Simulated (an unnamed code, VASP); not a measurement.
# Cross-check of HfS2 between VASP and the unnamed code, part 2 of 3

Wanted: the spread between two codes on one cell, functional and k mesh. The cell is taken from a series of runs on this material, whose earlier steps may have relaxed, scaled, displaced or heated it; both programs get it as it stands.

VASP 6.6.1 and the unnamed code.

So far: The starting structure; VASP: zone-centre phonons, PBE.

**2. VASP: zone-centre phonons, PBE (continued)**

Level of this step: PBE; plane waves and PAW (Hf_pv, S) (VASP).

OUTCAR, selected parts (step 2):

```text
ion  position               nearest neighbor table
   1  0.000  0.000  0.000-   2 2.55   3 2.55   2 2.55   3 2.55   2 2.55   3 2.55
   2  0.667  0.333  0.782-   1 2.55   1 2.55   1 2.55
   3  0.333  0.667  0.218-   1 2.55   1 2.55   1 2.55

  LATTYP: Found a hexagonal cell.
 ALAT       =     3.6470469358
 C/A-ratio  =     1.8134532491

 Subroutine GETGRP returns: Found 12 space group operations
 (whereof 12 operations were pure point group operations)

The static configuration has the point symmetry D_3d.

 Found     17 irreducible k-points:

   k-points           NKPTS =     17   k-points in BZ     NKDIM =     17   number of bands    NBANDS=     17

   dimension x,y,z NGX =    24 NGY =   24 NGZ =   48
   dimension x,y,z NGXF=    48 NGYF=   48 NGZF=   96

   ENCUT  =  400.0 eV  29.40 Ry    5.42 a.u.   5.95  5.95 10.79*2*pi/ulx,y,z

   NELECT =      22.0000    total number of electrons

 k-points in reciprocal lattice and weights: Automatic mesh
   0.00000000  0.00000000  0.00000000       0.009
   0.16666667  0.00000000  0.00000000       0.056
   0.33333333  0.00000000  0.00000000       0.056
   0.50000000  0.00000000  0.00000000       0.028
   0.16666667  0.16666667  0.00000000       0.056
   0.33333333  0.16666667  0.00000000       0.111
   0.33333333  0.33333333  0.00000000       0.019
   0.00000000  0.00000000  0.33333333       0.019
   0.16666667  0.00000000  0.33333333       0.056
[...]
-0.16666667  0.50000000  0.33333333       0.111
   0.33333333  0.33333333  0.33333333       0.037

 average (electrostatic) potential at core
       1 -40.4768       2 -88.3114       3 -88.3114

  Total        0.0076265      0.0076265      0.0226171      0.0000000      0.0000000      0.0000000
  in kB        0.1603893      0.1603893      0.4756489      0.0000000      0.0000000      0.0000000
  external PRESSURE =       0.2654758 kB  Pullay stress =       0.0000000 kB

  energy-cutoff  :      400.00
  volume of cell :       76.18
      direct lattice vectors                 reciprocal lattice vectors
     3.647046936  0.000000000  0.000000000     0.274194442  0.158306235  0.000000000
    -1.823523468  3.158435295  0.000000000     0.000000000  0.316612470  0.000000000
     0.000000000  0.000000000  6.613749116     0.000000000  0.000000000  0.151200171

 POSITION                                       TOTAL-FORCE (eV/Angst)
 -----------------------------------------------------------------------------------
      0.00000      0.00000      0.00000        -0.000000      0.000000      0.000000
      1.82352      1.05281      5.17150         0.000000      0.000000      0.002039
     -0.00000      2.10562      1.44225        -0.000000     -0.000000     -0.002039
 -----------------------------------------------------------------------------------
    total drift:                                0.000000      0.000000     -0.000000

 MACROSCOPIC STATIC DIELECTRIC TENSOR (including local field effects in DFT)
 ------------------------------------------------------
          10.376469     0.000000     0.000000
           0.000000    10.376469    -0.000000
           0.000000     0.000000     3.544965
 ------------------------------------------------------

 PIEZOELECTRIC TENSOR (including local field effects)  for field in x, y, z        (C/m^2)
          XX          YY          ZZ          XY          YZ          ZX
  --------------------------------------------------------------------------------
  x     0.00000     0.00000     0.00000     0.00000     0.00000     0.00000
  y     0.00000     0.00000     0.00000     0.00000     0.00000     0.00000
  z     0.00000     0.00000     0.00000     0.00000     0.00000     0.00000

 BORN EFFECTIVE CHARGES (including local field effects) (in |e|, cummulative output)
 ---------------------------------------------------------------------------------
 ion    1
    1     7.35253     0.00000     0.00000
    2     0.00000     7.35253    -0.00000
    3     0.00000    -0.00000     1.44338
 ion    2
    1    -3.67626     0.00000     0.00000
    2     0.00000    -3.67626    -0.00000
    3     0.00000     0.00000    -0.72169
 ion    3
    1    -3.67626     0.00000     0.00000
    2     0.00000    -3.67626    -0.00000
    3     0.00000     0.00000    -0.72169

 Eigenvectors and eigenvalues of the dynamical matrix
 ----------------------------------------------------

   1 f  =    9.475719 THz    59.537698 2PiTHz  316.075963 cm-1    39.188407 meV
             X         Y         Z           dx          dy          dz
      0.000000  0.000000  0.000000     0.000000   -0.000000   -0.000000
      1.823523  1.052812  5.171504     0.000000    0.000000   -0.707107
     -0.000000  2.105624  1.442245    -0.000000    0.000000    0.707107

   2 f  =    9.076775 THz    57.031061 2PiTHz  302.768634 cm-1    37.538509 meV
             X         Y         Z           dx          dy          dz
      0.000000  0.000000  0.000000     0.000000   -0.000000    0.514238
      1.823523  1.052812  5.171504     0.000000    0.000000   -0.606448
     -0.000000  2.105624  1.442245    -0.000000    0.000000   -0.606448

   3 f  =    7.550651 THz    47.442140 2PiTHz  251.862610 cm-1    31.226970 meV
             X         Y         Z           dx          dy          dz
      0.000000  0.000000  0.000000    -0.000000    0.000000   -0.000000
      1.823523  1.052812  5.171504    -0.000101   -0.707107    0.000000
     -0.000000  2.105624  1.442245     0.000101    0.707107    0.000000

   4 f  =    7.550651 THz    47.442140 2PiTHz  251.862610 cm-1    31.226970 meV
             X         Y         Z           dx          dy          dz
      0.000000  0.000000  0.000000    -0.000000    0.000000   -0.000000
      1.823523  1.052812  5.171504    -0.707107    0.000101   -0.000000
     -0.000000  2.105624  1.442245     0.707107   -0.000101   -0.000000

   5 f  =    4.071186 THz    25.580018 2PiTHz  135.800159 cm-1    16.837066 meV
             X         Y         Z           dx          dy          dz
      0.000000  0.000000  0.000000    -0.000066   -0.512801    0.000000
      1.823523  1.052812  5.171504     0.000078    0.607057    0.000000
     -0.000000  2.105624  1.442245     0.000078    0.607057    0.000000

   6 f  =    4.071186 THz    25.580018 2PiTHz  135.800159 cm-1    16.837066 meV
             X         Y         Z           dx          dy          dz
      0.000000  0.000000  0.000000     0.512801   -0.000066    0.000000
      1.823523  1.052812  5.171504    -0.607057    0.000078    0.000000
     -0.000000  2.105624  1.442245    -0.607057    0.000078    0.000000

   7 f/i=    0.001152 THz     0.007241 2PiTHz    0.038440 cm-1     0.004766 meV
             X         Y         Z           dx          dy          dz
      0.000000  0.000000  0.000000     0.000000   -0.000000   -0.857647
      1.823523  1.052812  5.171504     0.000000   -0.000000   -0.363621
     -0.000000  2.105624  1.442245     0.000000   -0.000000   -0.363621

   8 f/i=    0.006302 THz     0.039598 2PiTHz    0.210219 cm-1     0.026064 meV
             X         Y         Z           dx          dy          dz
      0.000000  0.000000  0.000000    -0.661779   -0.546886   -0.000000
      1.823523  1.052812  5.171504    -0.279513   -0.230986   -0.000000
     -0.000000  2.105624  1.442245    -0.279513   -0.230986   -0.000000

   9 f/i=    0.006302 THz     0.039598 2PiTHz    0.210219 cm-1     0.026064 meV
             X         Y         Z           dx          dy          dz
      0.000000  0.000000  0.000000     0.546886   -0.661779    0.000000
      1.823523  1.052812  5.171504     0.230986   -0.279513    0.000000
     -0.000000  2.105624  1.442245     0.230986   -0.279513    0.000000

 MACROSCOPIC STATIC DIELECTRIC TENSOR IONIC CONTRIBUTION
 ------------------------------------------------------
          40.244498    -0.000000     0.000000
          -0.000000    40.244498    -0.000000
           0.000000    -0.000000     0.311061
 ------------------------------------------------------

 ELASTIC MODULI CONTR FROM IONIC RELAXATION (kBar)
 Direction    XX          YY          ZZ          XY          YZ          ZX
 --------------------------------------------------------------------------------
 XX        -403.7947   -276.7687   -584.9633      0.0000    208.6289     -0.0000
 YY        -276.7687   -403.7947   -584.9633     -0.0000   -208.6289      0.0000
 ZZ        -584.9633   -584.9633  -1005.5848     -0.0000     -0.0000      0.0000
 XY           0.0000     -0.0000     -0.0000    -63.5130     -0.0000    191.1909
 YZ         208.6289   -208.6289     -0.0000     -0.0000   -685.3086      0.0000
 ZX          -0.0000      0.0000      0.0000    191.1909      0.0000   -575.5350
 --------------------------------------------------------------------------------

 PIEZOELECTRIC TENSOR IONIC CONTR  for field in x, y, z        (C/m^2)
          XX          YY          ZZ          XY          YZ          ZX
  --------------------------------------------------------------------------------
  x    -0.00000    -0.00000    -0.00000     0.00000     0.00000     0.00000
  y     0.00000     0.00000     0.00000     0.00000    -0.00000    -0.00000
  z     0.00000     0.00000     0.00000     0.00000     0.00000    -0.00000
```

The dielectric response converges more slowly with the mesh than energies do, so tensor and charges may still move on a finer one.

Measured cost of the runs behind these results (PBE, HfS2, 3 atoms, k-mesh 6×6×3), on shared hosts:

| program | run | cutoff | hardware | wall time |
| --- | --- | --- | --- | --- |
| VASP | DFPT phonons and dielectric response | 400 eV | 2 MPI ranks of AMD EPYC 7R43 (Zen 3) | not given |
| unnamed code | DFPT phonons | 420 eV | 4 threads of Arm Neoverse N1 | 92 s |

**Rerun: too coarse a k mesh for the dielectric tensor**

The dielectric tensor of VASP's phonon run of HfS2 at PBE with ENCUT = 400 comes from a 6×6×3 mesh. It converges far more slowly with the k mesh than the energy does, because the transitions with the least energy weigh most and often lie in a small part of the zone. VASP doesn't warn of that, so only denser meshes can show it.

The rerun has a denser mesh (without the modes, to save time). Changes to INCAR:

```diff
-IBRION = 8
```

KPOINTS:

```
Automatic mesh
0
Gamma
18 18 9
0 0 0
```

VASP rounds the bands to 24 for these ranks. Before and after:

| run | k mesh | ε∞ xx | Born charge xx of the first Hf (e) | Born charge zz of the first Hf (e) | Born charge xx of the first S (e) |
| --- | --- | --- | --- | --- | --- |
| first run | 6×6×3 | 10.376 | 7.353 | 1.443 | -3.676 |
| the same again | 6×6×3 | 10.377 | 7.353 | 1.443 | -3.676 |
| test | 9×9×5 | 9.207 | 6.811 | 1.424 | -3.405 |
| test | 12×12×6 | 8.956 | 6.729 | 1.421 | -3.364 |
| rerun | 18×18×9 | 8.897 | 6.714 | 1.422 | -3.357 |

The last step of the series changes these results by at most 0.060 in ε∞ and 0.015 e, which is about how well the rerun is converged in this setting. The first run was on 2 MPI ranks of AMD EPYC 7R43 (Zen 3), shared host. The new runs used another build of VASP 6.6.1, on 16 MPI ranks of AMD EPYC (Zen 4) in a virtual machine, shared host.

ε∞ xx goes from 10.376 to 8.897 (-14.3 %), the Born charge xx of the first Hf goes from 7.353 to 6.714 e (-8.7 %) and the Born charge xx of the first S goes from -3.676 to -3.357 e (-8.7 %). The new values replace the first ones. Whatever else rests on the first run is still printed as it gave it, and may be off too.

(Part 2 of 3 ends here.)

[Lines on the potential files, build, host, timing and source positions are cut from VASP's logs without a mark.]

[Logs are printed without paths, hosts, clocks, repeated set-up lines and the standing remarks that a program may print on its own settings, such as how far it seeks lower states.]

[Hosts, paths, dates, database ids (printed as entryN), source tags and the programs' standing remarks are cut or masked in the printed files.]
